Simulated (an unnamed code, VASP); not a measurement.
# Ti2CO2 in two plane-wave programs

Aim: how closely do two programs agree when they are given the same cell, functional and k mesh? The structure shown is the end of the unnamed-code relaxation below.

Calculated with the unnamed code; plane waves, with VASP 6.6.1 beside it; single point at PBE.

### Step 1. The starting structure

The cell holds 5 atoms: 1 C, 2 Ti and 2 O. Cell: a = 3.029 Å, b = 3.029 Å, c = 32.600 Å, α = 90.0°, β = 90.0°, γ = 120.0°. Vacuum lies along c.

### Step 2. The unnamed code: relaxation, PBE

The unnamed code runs on its PAW soft_1 files.

This run makes the geometry at which the two programs are then compared.

input.yaml

```yaml
crystal:
  lattice:
    - [3.0293539767, 0.0, 0.0]
    - [-1.5146769883, 2.6234975009, 0.0]
    - [0.0, 0.0, 32.6]
  atoms:
    - { symbol: C, position: [0.0, 0.0, 0.3067484663] }
    - { symbol: Ti, position: [0.3333333333, 0.6666666667, 0.3468271589] }
    - { symbol: Ti, position: [0.6666666667, 0.3333333333, 0.2666697736] }
    - { symbol: O, position: [0.6666666667, 0.3333333333, 0.3746411] }
    - { symbol: O, position: [0.3333333333, 0.6666666667, 0.2388558325] }
  periodic: [true, true, false]
kpoints:
  mp_grid: { grid: [15, 15, 1] }
hamiltonian:
  xc: pbe
  pseudopotentials: { kind: paw, paw: { folder: soft_1 } }
scf:
  occupations: { method: gaussian, width: 0.02 }
output:
  forces: true
  stress: true
  eigenvalues: true
  write_density: true
  write_potential: true
  elf: true
  volumetric_format: npy
relax:
  adjacent_minimum: "off"
  f_tol: 0.005
  max_steps: 80
  cell: { stress_2d_tol: 0.02 }
```

The run is started by

```
$ dft run input.yaml --threads 4 --pin off --max-ram 16384MiB --backend cpu --events-out ev --progress --plain --runs-dir out
```

Some long numbers in the logs are rounded to 6 decimals here.

The program printed:

```text
Engine: dft, aarch64-unknown-linux-gnu
Pseudopotentials: kind: paw
Pseudopotential: C, paw, valence charge 4, recommended cutoff 420 eV (normal), soft_1/C.paw
Pseudopotential: Ti, paw, valence charge 12, recommended cutoff 420 eV (normal), soft_1/Ti.paw
Pseudopotential: O, paw, valence charge 6, recommended cutoff 420 eV (normal), soft_1/O.paw
Functional definition: PBE
  parameter kappa = 0.804
  parameter beta = 0.066725
  exchange = pbe_x(kappa = kappa, mu = beta*pi^2/3)
  correlation = pbe_c(beta = beta)
Crystal: 5 atoms, lattice volume = 259.089 Å³
Basis set: ecut = 420 eV, 4993 PW (Γ), exchange–correlation on 48×48×450 points (8 copies of the dense FFT grid, shifted against one another)
Bands: 25, of which v1, the nominal top of the filled ones, is band 20 counted from 1 (19 counted from 0)
Symmetry: 12 space group operations
Space group: P-3m1 (ITA 164), of the structure as read, at distance tolerance 6.4e-5 Å
k-points: 27 of 225
Non-local potential: C, projectors of the file, l = 0: 2, l = 1: 2, l = 2: 1
Non-local potential: Ti, projectors of the file, l = 0: 3, l = 1: 2, l = 2: 3, l = 3: 1
Non-local potential: O, projectors of the file, l = 0: 2, l = 1: 2, l = 2: 1
PAW form: soft (Blöchl's): semilocal exchange-correlation on the pseudo side does not see the compensation charge
PAW one-centre angular grid: C, 110 points (default); XC on 64 Gauss nodes
PAW one-centre angular grid: Ti, 590 points (default); XC on 64 Gauss nodes
PAW one-centre angular grid: O, 110 points (default); XC on 64 Gauss nodes
Initial density: superposition of atomic densities (neutral atoms: chi_scale 0, normalization atom)
Initial wavefunctions: pseudopotential atomic-orbital guess
Functional: x = pbe(κ = 0.804, μ = 0.219515), c = pbe(β = 0.066725)
SCF iter   1: F=—  HF=-6397.697824 eV  |F-HF|=—  |Δ(HF+E_count)|=         —  Δρ=1.01e-1  dr2=3.13e1  ethr=3.10e-3  ⟨swp⟩=11.3  Hψ=4859  notcnv=0
preconditioner: auto → Resta (q_TF=auto, 1.998 Å⁻¹)  ε∞=2.0  [insulator: Δε(μ)=2.854 eV  Ē_g=11.189 eV  σ=0.020 eV  W_gap=1.00  n_scr=20 (ndim 8)  ℏωp=11.3 eV  f_vac=0.756  D(μ)=0.00/eV (n_scr^D=0)  ε∞_Penn≈2.0  vacuum switching on, ρ_ref=9.1e-3 e/Å³]
SCF iter   2: F=—  HF=-6395.147592 eV  |F-HF|=—  |Δ(HF+E_count)|=    2.55e0  Δρ=1.19e-1  dr2=4.04e1  ethr=3.10e-3  ⟨swp⟩=6.2  Hψ=2473  notcnv=0  defer=27
preconditioner: auto → LDOS  [insulator: Δε(μ)=0.133 eV  Ē_g=7.141 eV  σ=0.020 eV  W_gap=0.51  n_scr=20 (ndim 8)  ℏωp=11.3 eV  f_vac=0.763  D(μ)=4.31/eV (n_scr^D=18)  ε∞_Penn≈3.5  β→1.0]
SCF iter   3: F=—  HF=-6390.615504 eV  |F-HF|=—  |Δ(HF+E_count)|=    4.53e0  Δρ=1.87e-2  dr2=1.02e0  ethr=3.10e-3  ⟨swp⟩=5.0  Hψ=2209  notcnv=0  defer=23
SCF iter   4: F=—  HF=-6390.430989 eV  |F-HF|=—  |Δ(HF+E_count)|=   1.85e-1  Δρ=4.69e-3  dr2=7.15e-2  ethr=2.54e-3  ⟨swp⟩=3.3  Hψ=1349  notcnv=0  defer=26
SCF iter   5: F=—  HF=-6390.446268 eV  |F-HF|=—  |Δ(HF+E_count)|=   1.53e-2  Δρ=4.86e-3  dr2=8.53e-2  ethr=1.79e-4  ⟨swp⟩=4.5  Hψ=1829  notcnv=0  defer=28
SCF iter   6: F=—  HF=-6390.432064 eV  |F-HF|=—  |Δ(HF+E_count)|=   1.42e-2  Δρ=2.11e-3  dr2=1.27e-2  ethr=1.79e-4  ⟨swp⟩=3.2  Hψ=1230  notcnv=0  defer=27
SCF iter   7: F=—  HF=-6390.430178 eV  |F-HF|=—  |Δ(HF+E_count)|=   1.89e-3  Δρ=4.26e-4  dr2=3.08e-4  ethr=3.17e-5  ⟨swp⟩=3.2  Hψ=1641  notcnv=0  defer=27
SCF iter   8: F=—  HF=-6390.430039 eV  |F-HF|=—  |Δ(HF+E_count)|=   1.39e-4  Δρ=1.64e-4  dr2=6.19e-5  ethr=7.70e-7  ⟨swp⟩=3.7  Hψ=1700  notcnv=0  defer=27
SCF iter   9: F=—  HF=-6390.430061 eV  |F-HF|=—  |Δ(HF+E_count)|=   2.17e-5  Δρ=5.01e-5  dr2=5.89e-6  ethr=1.55e-7  ⟨swp⟩=3.3  Hψ=1411  notcnv=0  defer=27
SCF iter  10: F=—  HF=-6390.430061 eV  |F-HF|=—  |Δ(HF+E_count)|=   5.12e-7  Δρ=1.28e-5  dr2=3.35e-7  ethr=1.47e-8  ⟨swp⟩=3.2  Hψ=1475  notcnv=0  defer=27
[...]
SCF 1 converged in 13 iterations: F = -6390.430061 eV  dr2 = 3.13e-11
  greatest PAW one-centre occupation: 0.999 electrons in one spin orbital (limit 2), on the Ti atom at site 2 (counted from 0), in its partial waves of l = 0
[...]
SCF iter   5: F=—  HF=-6390.430092 eV  |F-HF|=—  |Δ(HF+E_count)|=   7.65e-9  Δρ=3.63e-6  dr2=2.22e-8  ethr=4.69e-10  ⟨swp⟩=2.9  Hψ=1127  notcnv=0
SCF iter   6: F=-6390.430092 eV  HF=-6390.430092 eV  |F-HF|=1.31e-10  |Δ(HF+E_count)|=   2.56e-9  Δρ=8.25e-7  dr2=1.62e-9  ethr=1.30e-11  ⟨swp⟩=14.3  Hψ=6322  notcnv=0
SCF 2 converged in 6 iterations: F = -6390.430092 eV  dr2 = 1.62e-9
relax step   2: F+E_penalty+E_count = -6390.43009189 eV  Δ(F+E_penalty+E_count) = -3.130e-5 eV  max|allowed force component| = 3.606e-3 eV/Å  Δτ_max = 0.0009 Å  P = +0.005 N/m  Ω = 259.022 Å³  energy of the carried Pulay correction = +3.010e-5 eV  fix = [c, alpha, beta]  reactions: c +0.000 N/m  (6 SCF iters, dr2 threshold 5.21e-9 eV, accepted)
Initial wavefunctions: pseudopotential atomic-orbital guess (no wavefunctions were taken with the density)
iter 1 solved again at ethr=3.62e-8 eV; its pass at ethr=3.10e-3 eV (dr2=1.45e-5 eV) is discarded
SCF iter   1: F=—  HF=-6390.430048 eV  |F-HF|=—  |Δ(HF+E_count)|=         —  Δρ=1.41e-6  dr2=2.74e-9  ethr=3.62e-8  ⟨swp⟩=6.5  Hψ=7915  notcnv=0
preconditioner: auto → Resta (q_TF=auto, 1.998 Å⁻¹)  ε∞=2.7  [insulator: Δε(μ)=0.336 eV  Ē_g=8.632 eV  σ=0.020 eV  W_gap=1.00  n_scr=20 (ndim 8)  ℏωp=11.3 eV  f_vac=0.775  D(μ)=0.00/eV (n_scr^D=0)  ε∞_Penn≈2.7  vacuum switching on, ρ_ref=5.4e-3 e/Å³]
SCF iter   2: F=—  HF=-6390.430074 eV  |F-HF|=—  |Δ(HF+E_count)|=   2.62e-5  Δρ=1.18e-6  dr2=3.59e-9  ethr=6.85e-12  ⟨swp⟩=5.5  Hψ=2561  notcnv=0
SCF iter   3: F=—  HF=-6390.430074 eV  |F-HF|=—  |Δ(HF+E_count)|=  3.94e-10  Δρ=4.83e-7  dr2=5.59e-10  ethr=6.85e-12  ⟨swp⟩=2.4  Hψ=1029  notcnv=0
SCF iter   4: F=—  HF=-6390.430074 eV  |F-HF|=—  |Δ(HF+E_count)|=  1.40e-10  Δρ=1.66e-7  dr2=8.29e-11  ethr=1.40e-12  ⟨swp⟩=3.4  Hψ=1427  notcnv=0
SCF iter   5: F=—  HF=-6390.430074 eV  |F-HF|=—  |Δ(HF+E_count)|=  8.28e-11  Δρ=9.92e-8  dr2=1.40e-11  ethr=1.00e-12  ⟨swp⟩=1.6  Hψ=749  notcnv=0
SCF iter   6: F=—  HF=-6390.430074 eV  |F-HF|=—  |Δ(HF+E_count)|=  9.09e-13  Δρ=5.85e-8  dr2=5.43e-12  ethr=1.00e-12  ⟨swp⟩=10.9  Hψ=4390  notcnv=0
SCF iter   7: F=-6390.430074 eV  HF=-6390.430074 eV  |F-HF|=2.27e-11  |Δ(HF+E_count)|=  1.18e-11  Δρ=3.18e-8  dr2=1.88e-12  ethr=1.00e-12  ⟨swp⟩=7.6  Hψ=3233  notcnv=0
SCF 3 converged in 7 iterations: F = -6390.430074 eV  dr2 = 1.88e-12
relax step   3: F+E_penalty+E_count = -6390.43007427 eV  Δ(F+E_penalty+E_count) = +1.762e-5 eV  max|allowed force component| = 3.601e-3 eV/Å  Δτ_max = 0.0000 Å  P = +0.004 N/m  Ω = 259.022 Å³  fix = [c, alpha, beta]  reactions: c +0.000 N/m  stress off target by 4.32e-3 N/m on what of the cell is left free  SCF on the basis re-selected at this cell (its energy is not comparable with the rows above)  (7 SCF iters)
basis re-selected at this cell: Δ(F+E_penalty+E_count) = +1.762e-5 eV, ΔP = -0.001 N/m vs the last step (what re-selecting the basis moved, of the pressure what is left beyond the Pulay correction that the steps carried, after the strain that the cell walked since its last selection, with what the two solves' SCF thresholds leave and, on support functions, any second-order correction that the steps lacked; it is no m [...]
WARN: The output density's exchange-correlation potential varies sharply where the density is thin. Do not read a vacuum level from v_tot or v_xc, or from such a field of the output density. On a cell that repeats whose density bears no net charge and no dipole along the vacuum's axis use v_es (v_loc + v_h of the components); under efield.dipole_correction with no amplitude use v_es + v_field, which holds any externa [...]
SCF converged after 7 iterations
Free energy (F): -6390.430074 eV
Harris-Foulkes:  -6390.430074 eV  (|F-HF|=2.27e-11)
Internal energy: -6390.430074 eV  (E = F + TS)
E sigma→0 (E₀):  -6390.430074 eV
Fermi energy:    -5.624871 eV
--- Per-component energies (eV) ---
  E_band       = -1034.909968
  E_kinetic    = 981.199898
  E_local      = -116519.688263  (includes V_loc(G=0)·N_el)
  E_nonlocal   = 244.277904
  E_hartree    = 57614.288692
  E_xc         = -424.493075
  E_vxc        = -534.253814  (∫ρ·V_xc dr)
  E_paw        = -2505.319418  (= ΣΔE_a)
  E_vpaw       = -435.024566  (= ΣTr[D̂ρ^β])
  E_aug_tail   = 0.001428  (compensation charges beyond the density's cutoff)
  E_ewald      = 54219.302760
  E_smearing   = -0.000000  (= −TS)
  E_closure    = -0.000000  (closes the sum)
  Σ components = -6390.430074   (vs F -6390.430074, Δ=0.00e0)
--- Forces (eV/Å), atoms counted from 1 ---
  atom   1  C      0.00000000     0.00000000     0.00000000
  atom   2  Ti    -0.00000000     0.00000000    -0.00232797
  atom   3  Ti     0.00000000    -0.00000000     0.00232797
  atom   4  O     -0.00000000     0.00000000    -0.00360075
  atom   5  O      0.00000000    -0.00000000     0.00360075
  max |Σ_I F_I| component: 2.31e-17 eV/Å
--- 2D stress c σ (N/m, compression-positive) ---
        0.004319       0.000000       0.000000
        0.000000       0.004319      -0.000000
        0.000000      -0.000000       0.000000
  P = ½ c Tr σ = 0.0043 N/m
--- Band table (eV; the first three rows and the last of 27) ---
  k-point 0: bands = [... 16 lower, -10.2681, -6.9118, -5.7920, -5.7920, -5.1562, -5.1562, -4.3480, -4.3480, ... 1 higher]
  k-point 1: bands = [... 16 lower, -10.1502, -6.8291, -6.3284, -6.1384, -4.9645, -4.8108, -4.4619, -4.3321, ... 1 higher]
  k-point 2: bands = [... 16 lower, -9.9121, -7.2299, -6.7319, -6.6171, -5.0445, -4.5044, -4.2804, -4.1036, ... 1 higher]
  k-point 26: bands = [... 16 lower, -9.8836, -8.9227, -8.6162, -8.6162, -4.6543, -4.2331, -4.2331, -3.4331, ... 1 higher]
--- Relaxed structure (2 steps of the walk, 2 accepted, 1 SCFs on fresh bases) ---
  F+E_penalty+E_count = -6390.43007427 eV   max|allowed force component| = 3.601e-3 eV/Å   (the final SCF, on the basis selected at the relaxed cell)
  cell:  # Å, volume = 259.0221 Å³
    - [3.028965, -2.8863898319679647e-11, 0]
    - [-1.514483, 2.623161, 0]
    - [0, 0, 32.6]
  atoms:
    - { symbol: C, position: [0, 0, 0.30674846626] }
    - { symbol: Ti, position: [0.333333, 0.666667, 0.346849] }
    - { symbol: Ti, position: [0.666667, 0.333333, 0.266648] }
    - { symbol: O, position: [0.666667, 0.333333, 0.374668] }
    - { symbol: O, position: [0.333333, 0.666667, 0.238829] }
```

Elapsed: 15 s, on 4 threads of Arm Neoverse V1, shared host; peak memory 0.68 GiB.

### Step 3. VASP: single point, PBE, pair 1

The same cell, functional, mesh and smearing now go to VASP, with its own data sets.

Lines of VASP's logs that name or quote its potential files are left out.

INCAR

```
SYSTEM = Ti2CO2
PREC = Accurate
ENCUT = 520
EDIFF = 1E-06
NELM = 120
ISMEAR = 0
SIGMA = 0.02
LREAL = .FALSE.
ALGO = Normal
GGA = PE
NBANDS = 26
LASPH = .TRUE.
LORBIT = 11
LWAVE = .FALSE.
LCHARG = .FALSE.
ISIF = 2
LDIPOL = .TRUE.
IDIPOL = 3
DIPOL = 0.5 0.5 0.307
LVHAR = .TRUE.
GGA_COMPAT = .FALSE.
EFERMI = MIDGAP
NELMDL = -8
KPAR = 2
```

POSCAR

```
Ti2CO2
1.0
    3.0289651533      0.0000000000      0.0000000000
   -1.5144825766      2.6231607700      0.0000000000
    0.0000000000      0.0000000000     32.6000000000
C Ti O
1 2 2
Direct
    0.0000000000      0.0000000000      0.3067484663
    0.3333333333      0.6666666667      0.3468488559
    0.6666666667      0.3333333333      0.2666480766
    0.6666666667      0.3333333333      0.3746676421
    0.3333333333      0.6666666667      0.2388292904
```

KPOINTS

```
Automatic mesh
0
Gamma
15 15 1
0 0 0
```

Potentials, in the order of the species: C, Ti_sv and O (PBE family, release 64).

The run is started by

```
$ mpirun -np 2 vasp_std
```

The program printed:

```text
[banner, memory and clock lines left out]
running    2 mpi-ranks, on    1 nodes
 distrk:  each k-point on    1 cores,    2 groups
 distr:  one band on    1 cores,    1 groups

 POSCAR found type information on POSCAR C TiO
 POSCAR found :  3 types and       5 ions
 LDA part: xc-table for (Slater+PW92), standard interpolation
 POSCAR, INCAR and KPOINTS ok, starting setup
 FFT: planning ... GRIDC
 FFT: planning ... GRID_SOFT
 FFT: planning ... GRID
 WAVECAR not read
 entering main loop
       N       E                     dE             d eps       ncg     rms          rms(c)
DAV:   1     0.451262955053E+03    0.45126E+03   -0.20240E+04  1716   0.133E+03
DAV:   2     0.161740245099E+02   -0.43509E+03   -0.42636E+03  1780   0.393E+02
DAV:   3    -0.532352640282E+02   -0.69409E+02   -0.68721E+02  2074   0.155E+02
DAV:   4    -0.591423116477E+02   -0.59070E+01   -0.59001E+01  2224   0.416E+01
DAV:   5    -0.595229978083E+02   -0.38069E+00   -0.38066E+00  2044   0.795E+00
DAV:   6    -0.595324182057E+02   -0.94204E-02   -0.94203E-02  2216   0.157E+00
DAV:   7    -0.595327811802E+02   -0.36297E-03   -0.36297E-03  2028   0.222E-01
DAV:   8    -0.595327864315E+02   -0.52513E-05   -0.52513E-05  2208   0.353E-02    0.284E+01
DAV:   9    -0.466119952095E+02    0.12921E+02   -0.12575E+02  1884   0.895E+01    0.130E+01
DAV:  10    -0.455540700836E+02    0.10579E+01   -0.34060E+01  1850   0.405E+01    0.823E+00
DAV:  11    -0.452066725069E+02    0.34740E+00   -0.68515E+00  1792   0.223E+01    0.365E+00
DAV:  12    -0.450453084708E+02    0.16136E+00   -0.11813E+00  1792   0.867E+00    0.978E-01
DAV:  13    -0.450485771424E+02   -0.32687E-02   -0.14082E-01  1872   0.329E+00    0.654E-01
DAV:  14    -0.450419568735E+02    0.66203E-02   -0.54338E-02  1888   0.184E+00    0.154E-01
[...]
DAV:  21    -0.450422635522E+02   -0.92524E-04   -0.20176E-05  1512   0.277E-02    0.536E-03
DAV:  22    -0.450423541822E+02   -0.90630E-04   -0.11127E-05  1436   0.193E-02    0.232E-03
DAV:  23    -0.450423795747E+02   -0.25393E-04   -0.13702E-06  1074   0.617E-03    0.858E-04
DAV:  24    -0.450423909743E+02   -0.11400E-04   -0.66119E-07   868   0.372E-03    0.708E-04
DAV:  25    -0.450423961274E+02   -0.51531E-05   -0.32470E-07   868   0.310E-03    0.340E-04
DAV:  26    -0.450423972910E+02   -0.11637E-05   -0.44617E-08   710   0.131E-03    0.207E-04
DAV:  27    -0.450423983164E+02   -0.10254E-05   -0.36921E-08   724   0.106E-03    0.955E-05
DAV:  28    -0.450423986392E+02   -0.32281E-06   -0.13471E-08   702   0.605E-04
   1 F= -.45042399E+02 E0= -.45042399E+02  d E =-.478898E-33
```

OUTCAR, selected parts (step 3):

```text
ion  position               nearest neighbor table
   1  0.000  0.000  0.307-   2 2.18   2 2.18   2 2.18   3 2.18   3 2.18   3 2.18
   2  0.333  0.667  0.347-   4 1.97   4 1.97   4 1.97   1 2.18   1 2.18   1 2.18
   3  0.667  0.333  0.267-   5 1.97   5 1.97   5 1.97   1 2.18   1 2.18   1 2.18
   4  0.667  0.333  0.375-   2 1.97   2 1.97   2 1.97
   5  0.333  0.667  0.239-   3 1.97   3 1.97   3 1.97

  LATTYP: Found a hexagonal cell.
 ALAT       =     3.0289651533
 C/A-ratio  =    10.7627517486

 Subroutine GETGRP returns: Found 12 space group operations
 (whereof  6 operations were pure point group operations)

The static configuration has the point symmetry C_3v.
 The point group associated with its full space group is D_3d.

 Found     27 irreducible k-points:

   k-points           NKPTS =     27   k-points in BZ     NKDIM =     27   number of bands    NBANDS=     26

   dimension x,y,z NGX =    24 NGY =   24 NGZ =  250
   dimension x,y,z NGXF=    48 NGYF=   48 NGZF=  500

   ENCUT  =  520.0 eV  38.22 Ry    6.18 a.u.   5.63  5.63 60.61*2*pi/ulx,y,z

   NELECT =      40.0000    total number of electrons

 k-points in reciprocal lattice and weights: Automatic mesh
   0.00000000  0.00000000  0.00000000       0.004
   0.06666667  0.00000000  0.00000000       0.027
   0.13333333  0.00000000  0.00000000       0.027
   0.20000000 -0.00000000  0.00000000       0.027
   0.26666667  0.00000000  0.00000000       0.027
   0.33333333  0.00000000  0.00000000       0.027
   0.40000000 -0.00000000  0.00000000       0.027
   0.46666667 -0.00000000  0.00000000       0.027
   0.06666667  0.06666667  0.00000000       0.027
[...]
0.33333333  0.26666667  0.00000000       0.053
   0.33333333  0.33333333  0.00000000       0.009

 dipolmoment           0.000000      0.000000      0.000003 electrons x Angstroem

 average (electrostatic) potential at core
       1 -56.8998       2 -84.9080       3 -84.9081       4 -78.9802       5 -78.9802

 E-fermi :  -2.9452

 k-point     1 :       0.0000    0.0000    0.0000
  band No.  band energies     occupation
    ...
     16      -7.7867      2.00000
     17      -7.5729      2.00000
     18      -4.2345      2.00000
     19      -3.1112      2.00000
     20      -3.1112      2.00000
     21      -2.4839      0.00000
     22      -2.4839      0.00000
     23      -1.6774      0.00000
     24      -1.6774      0.00000
     25      -1.6019      0.00000
    ...

 k-point     2 :       0.0667    0.0000    0.0000
  band No.  band energies     occupation
    ...
     16      -7.7644      2.00000
     17      -7.4558      2.00000
     18      -4.1507      2.00000
     19      -3.6481      2.00000
     20      -3.4584      2.00000
     21      -2.2913      0.00000
     22      -2.1372      0.00000
     23      -1.7911      0.00000
     24      -1.6618      0.00000
     25      -1.3367      0.00000
    ...

 k-point     3 :       0.1333    0.0000    0.0000
  band No.  band energies     occupation
    ...
     16      -7.7047      2.00000
     17      -7.2183      2.00000
     18      -4.5488      2.00000
     19      -4.0506      2.00000
     20      -3.9362      2.00000
     21      -2.3713      0.00000
     22      -1.8317      0.00000
     23      -1.6096      0.00000
     24      -1.4324      0.00000
     25      -1.0214      0.00000
    ...

  Total        0.2354082      0.2354082      0.0646675      0.0000000      0.0000000     -0.0000000
  in kB        1.4561143      1.4561143      0.3999997      0.0000000      0.0000000     -0.0000000
  external PRESSURE =       1.1040761 kB  Pullay stress =       0.0000000 kB

  energy-cutoff  :      520.00
  volume of cell :      259.02
      direct lattice vectors                 reciprocal lattice vectors
     3.028965153  0.000000000  0.000000000     0.330145759  0.190609743  0.000000000
    -1.514482577  2.623160770  0.000000000     0.000000000  0.381219486  0.000000000
     0.000000000  0.000000000 32.600000000     0.000000000  0.000000000  0.030674847

 POSITION                                       TOTAL-FORCE (eV/Angst)
 -----------------------------------------------------------------------------------
      0.00000      0.00000     10.00000         0.000000      0.000000     -0.000000
     -0.00000      1.74877     11.30727        -0.000000      0.000000     -0.036052
      1.51448      0.87439      8.69273         0.000000     -0.000000      0.036052
      1.51448      0.87439     12.21417        -0.000000      0.000000      0.048626
     -0.00000      1.74877      7.78583         0.000000     -0.000000     -0.048626
 -----------------------------------------------------------------------------------
    total drift:                               -0.000000     -0.000000      0.000374

  FREE ENERGIE OF THE ION-ELECTRON SYSTEM (eV)
  ---------------------------------------------------
  free  energy   TOTEN  =       -45.0423986392 eV

  energy  without entropy=      -45.0423986392  energy(sigma->0) =      -45.04239864

 vacuum level on the upper side and lower side of the slab         2.705         2.705

 total charge
# of ion       s       p       d       tot
------------------------------------------
    1        0.887   1.532   0.000   2.419
    2        2.204   6.265   1.839  10.308
    3        2.204   6.265   1.839  10.308
    4        1.578   3.452   0.000   5.030
    5        1.578   3.452   0.000   5.030
--------------------------------------------------
tot          8.452  20.964   3.679  33.095

[... 3 further parts left out ...]
```

This run has no spin polarisation, so a moment on Ti, if there is one, isn't seen.

[end of part 1 of 2]

[Lines on the potential files, build, host, timing and source positions are cut from VASP's logs without a mark.]

[Logs are printed without paths, hosts, clocks, repeated set-up lines and the standing remarks that a program may print on its own settings, such as how far it seeks lower states.]

[Hosts, paths, dates, database ids (printed as entryN), source tags and the programs' standing remarks are cut or masked in the printed files.]
